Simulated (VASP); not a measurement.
# MgAl2C2 (P-3m1): formation energy of the defect C_i (12-fold void), part 7 of 9

Wanted: what the defect C_i (12-fold void) costs in MgAl2C2 (P-3m1) and how the lattice relaxes round it. The start is a computed cell from the Materials Project.

VASP 6.6.1, plane waves and PAW; the level of theory is named at each step.

So far. Step 5 (Reference C): The run ended after 3 ionic steps, 0.007 eV below its first step, once forces and stress met EDIFFG = -0.02. Step 5 (Reference C): Energy at zero smearing: -19.26447 eV.

## (9) Going on with the relaxation

Level of this step: PBEsol, spin-polarised, with small moments to start from; plane waves and PAW (Mg, Al, C) (VASP).

This cell carries charge -1, set by NELECT and balanced by a uniform background.

INCAR

```
SYSTEM = Mg18Al36C37
PREC = Normal
ENCUT = 400
EDIFF = 1E-05
NELM = 120
ISMEAR = 0
SIGMA = 0.05
LREAL = Auto
ALGO = Fast
GGA = PS
NELECT = 293
ISPIN = 2
MAGMOM = 0 0 0 0 0 0 0 0 0 0 0 0 0 0 0 0 0 0 0 0 0 0 0 0 0 0 0 0 0 0 0 0 0 0 0.6 0 0 0 0 0 0 0 0 0 0 0 0 0.6 0 0 0.6 0 0 0 0 0 0 0 0 0 0 0 0 0 0 0 0 0 0 0 0 0 0 0 0 0 0 0 0 0 0 0 0 0 0 0 0 0 0 0 0.6
LORBIT = 11
LWAVE = True
LCHARG = .FALSE.
IBRION = 1
NSW = 50
ISIF = 2
EDIFFG = -0.03
POTIM = 0.3
MAXMIX = 40
ISYM = 0
```

POSCAR

```
Mg18Al36C37
1.0
   10.1295331515      0.0000000000      0.0000000000
   -5.0647665759      8.7724329060      0.0000000000
    0.0000000000      0.0000000000     11.5386279424
Mg Al C
18 36 37
Direct
    0.0018675134      0.0042495021      0.9972132664
    0.0105786943      0.0005369133      0.5070945704
[... 2 atom lines left out ...]
    0.9944125452      0.6532548881      0.9975998678
    0.9980108164      0.6663358599      0.5008494378
[... 2 atom lines left out ...]
    0.3327005924      0.3344791620      0.0023939970
    0.3363985456      0.3362630333      0.4967459116
    0.3260621462      0.6545949200      0.9982060612
    0.3363218930      0.6589598823      0.4976926036
    0.6679038848      0.0019315975      0.9979492500
    0.6585230258      0.9974076252      0.5030239557
    0.6668718931      0.3386390540      0.0051847059
    0.6662106198      0.3360302945      0.4976612301
    0.6639346276      0.6686774868      0.9885740995
    0.6579404152      0.6571414119      0.5153844479
[... 4 atom lines left out ...]
    0.2156009085      0.4381075385      0.1758534005
[... 4 atom lines left out ...]
    0.1104053474      0.8880939839      0.3297727195
[... 3 atom lines left out ...]
    0.4463202066      0.2267145598      0.3256069790
[... 2 atom lines left out ...]
    0.5593857915      0.4549497985      0.1732109862
    0.4437026636      0.5590319439      0.3239384263
[... 2 atom lines left out ...]
    0.5401843315      0.7736223191      0.1684840098
    0.4444420015      0.8870505692      0.3302092974
[... 2 atom lines left out ...]
    0.8861340667      0.1068071744      0.1734693762
[... 3 atom lines left out ...]
    0.8877709915      0.4399127335      0.1789720617
    0.7827762783      0.5656766331      0.3243427075
[... 2 atom lines left out ...]
    0.9017085172      0.7757371841      0.1643084130
    0.7719238565      0.8664012748      0.3452378083
[... 7 atom lines left out ...]
    0.2197887517      0.4405770538      0.3643943254
[... 2 atom lines left out ...]
    0.1172707058      0.8918397212      0.1362516997
[... 3 atom lines left out ...]
    0.4477727263      0.2296740798      0.1396353400
[... 3 atom lines left out ...]
    0.4329435698      0.5508455626      0.1291950064
    0.5580252550      0.4514485165      0.3650620379
    0.4443746972      0.5517093594      0.6365253698
    0.5542339155      0.4418299970      0.8656347984
    0.4432844819      0.8924077242      0.1372977991
    0.5467136492      0.7734774695      0.3838323853
[... 1 atom line left out ...]
    0.5537477649      0.7736527582      0.8601448526
[... 1 atom line left out ...]
    0.8824223307      0.0992729937      0.3601554063
[... 2 atom lines left out ...]
    0.7834338977      0.5527745986      0.1343677941
    0.8870558576      0.4415550438      0.3650883008
    0.7739797217      0.5525539782      0.6370860818
[... 1 atom line left out ...]
    0.7859252344      0.9043101802      0.0771073700
    0.9004252784      0.7752624910      0.3923090377
    0.7788317169      0.8890410050      0.6387203604
    0.8895974101      0.7745656974      0.8608206887
    0.7378484961      0.8040522041      0.1845780220
```

KPOINTS

```
Automatic mesh
0
Gamma
2 2 1
0 0 0
```

The projector-augmented-wave data sets are Mg, Al and C (PBE family, release 64).

Run with:

```bash
$ export OMP_NUM_THREADS=8
$ mpirun -np 1 vasp_std
```

Log:

```text
[... set-up lines as in an earlier step ...]
 entering main loop
       N       E                     dE             d eps       ncg     rms          rms(c)
DAV:   1     0.737048732380E+03    0.73705E+03   -0.10443E+05  3128   0.106E+03
DAV:   2    -0.490443824898E+03   -0.12275E+04   -0.11673E+04  3832   0.202E+02
DAV:   3    -0.601300889332E+03   -0.11086E+03   -0.10971E+03  3688   0.594E+01
DAV:   4    -0.604800687420E+03   -0.34998E+01   -0.34852E+01  3760   0.111E+01
DAV:   5    -0.604913611023E+03   -0.11292E+00   -0.11279E+00  3808   0.205E+00BRMIX: very serious problems
 the old and the new charge density differ
 old charge density:   292.00000 new  293.00000
    0.422E+01
RMM:   6    -0.529339339607E+03    0.75574E+02   -0.24401E+02  3088   0.222E+01    0.142E+01
RMM:   7    -0.530607257857E+03   -0.12679E+01   -0.68631E+01  3088   0.134E+01    0.993E+00
RMM:   8    -0.529871004212E+03    0.73625E+00   -0.84884E+00  3088   0.546E+00    0.295E+00
RMM:   9    -0.529582002164E+03    0.28900E+00   -0.81441E-01  3108   0.183E+00    0.184E+00
[...]
RMM:  14    -0.529528637688E+03   -0.54708E-04   -0.11246E-03  3255   0.563E-02    0.388E-02
RMM:  15    -0.529528632531E+03    0.51569E-05   -0.26647E-04  3114   0.285E-02    0.136E-02
RMM:  16    -0.529528637999E+03   -0.54681E-05   -0.72836E-05  2711   0.154E-02
   1 F= -.52952864E+03 E0= -.52952558E+03  d E =-.529529E+03  mag=     0.9998
[... from here on, the cycles between the ionic steps are left out ...]
   2 F= -.52975058E+03 E0= -.52974704E+03  d E =-.221942E+00  mag=     1.0000
   5 F= -.53023245E+03 E0= -.53023018E+03  d E =-.191571E+00  mag=     1.0000
   9 F= -.53078980E+03 E0= -.53078304E+03  d E =-.842398E-01  mag=     1.0000
  13 F= -.53100948E+03 E0= -.53100709E+03  d E =-.408408E-01  mag=     1.0000
  17 F= -.53109224E+03 E0= -.53109097E+03  d E =-.155927E-01  mag=     1.0000
  21 F= -.53100820E+03 E0= -.53100739E+03  d E =0.574843E-01  mag=     1.0000
  25 F= -.53106739E+03 E0= -.53106634E+03  d E =-.397163E-01  mag=     1.0000
  29 F= -.53099964E+03 E0= -.53099900E+03  d E =-.210282E-01  mag=     1.0000
  33 F= -.53104665E+03 E0= -.53104600E+03  d E =-.311141E-01  mag=     1.0000
  37 F= -.53102837E+03 E0= -.53102773E+03  d E =0.933885E-02  mag=     1.0000
  41 F= -.53106094E+03 E0= -.53106026E+03  d E =-.217765E-01  mag=     1.0000
  45 F= -.53103165E+03 E0= -.53103103E+03  d E =-.438487E-01  mag=     1.0000
  49 F= -.53103114E+03 E0= -.53103053E+03  d E =0.115802E-01  mag=     1.0000
  50 F= -.53102904E+03 E0= -.53102844E+03  d E =0.210522E-02  mag=     1.0000
 BRION: g(F)=  0.680E-02 g(S)=  0.000E+00 retain N=  1 mean eig= 0.72
 eig:   0.725
 writing wavefunctions
```

Wall time 23 min (1 × NVIDIA H100 80GB HBM3, 81559 MiB with 1 MPI rank of AMD EPYC 7R13 (Zen 3), shared host); peak memory 2.4 GiB.

OUTCAR, selected parts (step 9):

```text
 ion  position               nearest neighbor table
   1  0.002  0.004  0.997-  87 2.11  58 2.44  55 2.47  82 2.51  90 2.56  63 2.56  22 2.76  54 2.76
                            51 2.78  43 2.79  30 2.81  19 2.85   3 3.32   9 3.35  13 3.37   7 3.37
   2  0.011  0.001  0.507-  88 2.38  57 2.43  65 2.43  56 2.47  89 2.54  80 2.62  21 2.73  53 2.76
                            28 2.77  52 2.81  20 2.81  45 2.83   8 3.30   6 3.32  10 3.35   4 3.42
   3  0.996  0.329  0.999-  82 2.46  79 2.48  86 2.50  59 2.50  55 2.50  62 2.53  46 2.77  22 2.80
                            43 2.80  23 2.81  26 2.83  47 2.83   5 3.29  13 3.32   1 3.32  11 3.32
   4  1.000  0.333  0.502-  61 2.44  57 2.48  81 2.49  60 2.50  84 2.51  80 2.63  49 2.78  25 2.78
                            45 2.80  24 2.80  44 2.81  20 2.82  12 3.36   6 3.39  10 3.39  16 3.40
   5  0.994  0.653  0.998-  86 2.39  83 2.43  59 2.46  66 2.50  90 2.54  63 2.63  51 2.70  26 2.76
                            50 2.79  47 2.81  30 2.84  27 2.88  15 3.26   3 3.29  11 3.35  17 3.43
   6  0.998  0.666  0.501-  88 2.20  64 2.49  61 2.49  85 2.52  84 2.52  65 2.53  28 2.77  48 2.78
                            53 2.79  49 2.79  29 2.80  24 2.80   2 3.32  16 3.35   8 3.38   4 3.39
   7  0.331  0.996  0.001-  63 2.44  75 2.47  70 2.49  66 2.49  58 2.49  67 2.60  34 2.78  30 2.79
                            42 2.81  27 2.81  31 2.83  19 2.84   1 3.37  13 3.39   9 3.42  11 3.44
   8  0.334  0.997  0.505-  77 2.44  65 2.46  69 2.47  68 2.49  64 2.51  56 2.53  29 2.75  33 2.79
[...]
90  0.890  0.775  0.861-  30 1.99  50 1.99  54 2.02  53 2.13  17 2.47   5 2.54   1 2.56
  91  0.738  0.804  0.185-  87 1.52  51 1.84  39 1.88  52 1.93  17 2.56  43 2.66

 spin component 1
 k-point     1 :       0.0000    0.0000    0.0000
  band No.  band energies     occupation
    ...
    143       6.5281      1.00000
    144       6.5285      1.00000
    145       6.5512      1.00000
    146       7.3033      1.00000
    147       7.4818      1.00000
    148       9.1771      0.00000
    149       9.2347      0.00000
    150       9.2770      0.00000
    151       9.3148      0.00000
    152       9.3227      0.00000
    ...

 k-point     2 :       0.5000    0.0000    0.0000
  band No.  band energies     occupation
    ...
    143       6.3672      1.00000
    144       6.6819      1.00000
    145       6.7647      1.00000
    146       7.3662      1.00000
    147       7.5878      1.00000
    148       8.7157      0.00000
    149       8.7487      0.00000
    150       9.5085      0.00000
    151       9.5328      0.00000
    152       9.7117      0.00000
    ...

  Total        8.6186652      8.3438936     22.9619362      0.5088889     -1.8543597     -0.3691504
  in kB       13.4674985     13.0381414     35.8802477      0.7951882     -2.8976165     -0.5768332
  external PRESSURE =      20.7952959 kB  Pullay stress =       0.0000000 kB

 POSITION                                       TOTAL-FORCE (eV/Angst)
 -----------------------------------------------------------------------------------
      0.14638      0.08400     11.45135         0.100865      0.025373      0.055152
      0.00781     -0.00036      5.82831        -0.028353      0.003812      0.000359
      8.44237      2.85994     11.53911        -0.003784      0.040694     -0.033291
      8.44370      2.88303      5.77999         0.000696     -0.012203      0.030294
      6.73140      5.83090     11.54734        -0.004966      0.003706     -0.009338
      6.74739      5.85143      5.78733        -0.031894     -0.002043      0.024181
     -1.68480      8.73768      0.02240         0.002161      0.011573     -0.008579
     -1.69545      8.77214      5.80293         0.005864     -0.018767      0.008218
      1.68713      2.92742      0.01877        -0.004458     -0.001975     -0.002356
      1.66420      2.87021      5.78442        -0.004787     -0.000026     -0.003159
      0.02092      5.82872     11.55187        -0.003245      0.001544     -0.020096
      0.00890      5.85172      5.79214         0.033150     -0.002847      0.019577
      6.62756      0.07375     11.45389        -0.110055      0.011802      0.049492
      1.67949      8.77689      5.83309         0.022132      0.000341     -0.001396
[...]
-----------------------------------------------------------------------------------
    total drift:                                0.025372      0.003880     -0.031908

  FREE ENERGIE OF THE ION-ELECTRON SYSTEM (eV)
  ---------------------------------------------------
  free  energy   TOTEN  =      -531.0290395127 eV

  energy  without entropy=     -531.0278375646  energy(sigma->0) =     -531.02843854

 magnetization (x)
# of ion       s       p       d       tot
------------------------------------------
    1        0.012   0.010   0.003   0.025
    2        0.000   0.000   0.000   0.000
    3       -0.000   0.000   0.000   0.000
    4       -0.000  -0.000  -0.000  -0.000
    5        0.000  -0.000  -0.000   0.000
    6        0.002   0.001   0.000   0.003
    7       -0.000   0.000   0.000  -0.000
    8        0.000   0.000   0.000   0.001
    9        0.000   0.000   0.000   0.001
   10        0.001   0.000   0.000   0.001
   11        0.000  -0.000  -0.000   0.000
   12        0.001   0.001   0.000   0.003
   13        0.012   0.011   0.003   0.026
[...]
--------------------------------------------------
tot          0.063   0.437   0.008   0.509

[... 5 parts as in an earlier step ...]

[... 11 further parts left out ...]
[key lines of the parts left out:]
E-fermi :   7.7756
```

The relaxation used up its NSW steps before the forces met EDIFFG.

## Going back to the unfinished relaxation

The relaxation in step 9 stopped after 50 ionic steps without meeting its force threshold of 0.03 eV/Å, because NSW = 50 allowed no more. The sign is a missing line: its log doesn't end with «reached required accuracy». So its last structure isn't yet a minimum, and its CONTCAR becomes the POSCAR of a further run.

The first run and the new tries:

| run | outcome | wall time |
| --- | --- | --- |
| first run | not converged after 50 ionic steps | 23 min |
| a restart from CONTCAR | not converged after 200 ionic steps | 2 h |
| a shorter trial step for the ions, more accurate forces and a restart from CONTCAR | converged after 44 ionic steps | 18 min |

The first run was on 1 × NVIDIA H100 80GB HBM3 with 1 MPI rank × 8 threads of AMD EPYC 7R13 (Zen 3), shared host. The new runs used another build of VASP 6.6.1, on 32 MPI ranks of AMD EPYC (Zen 4) in a virtual machine, shared host. The input that worked differs from the first in these lines:

```diff
-EDIFF = 1E-05
+EDIFF = 1E-07
-NSW = 50
+NSW = 200
-POTIM = 0.3
+POTIM = 0.2
+NELMIN = 5
```

VASP rounds the bands to 224 for these ranks. Started by `mpirun -np 32 vasp_std`, it ends with:

```text
RMM:   4    -0.531314338725E+03   -0.14000E-05   -0.12827E-05  3678   0.595E-03    0.233E-03
RMM:   5    -0.531314338942E+03   -0.21661E-06   -0.22720E-06  3687   0.282E-03    0.259E-03
RMM:   6    -0.531314338987E+03   -0.45438E-07   -0.51541E-07  3100   0.128E-03
  44 F= -.53131434E+03 E0= -.53131380E+03  d E =-.552138E-03  mag=     1.0000
 BRION: g(F)=  0.153E-03 g(S)=  0.000E+00 BRIONS problems: POTIM should be increased
 retain N=  1 mean eig=11.00
 eig:  11.004
 reached required accuracy - stopping structural energy minimisation
 writing wavefunctions
```

Among its results: energy -531.3138 eV; gap 0.145 eV; pressure 2.21 GPa; moment of the cell 1.000 μB. The further steps changed the free energy by -285.3 meV for the cell. Wherever the unfinished run's energy is used above, it is off by that much.

(Continued in part 8 of 9.)

[Lines on the potential files, build, host, timing and source positions are cut from VASP's logs without a mark.]

[Logs are printed without paths, hosts, clocks, repeated set-up lines and the standing remarks that a program may print on its own settings, such as how far it seeks lower states.]

[Hosts, paths, dates, database ids (printed as entryN), source tags and the programs' standing remarks are cut or masked in the printed files.]

[In band tables of VASP the shares of atoms and orbitals are scaled to a sum of 1 inside the atoms' spheres.]

[Runs that stopped without an error message from VASP are left out.]
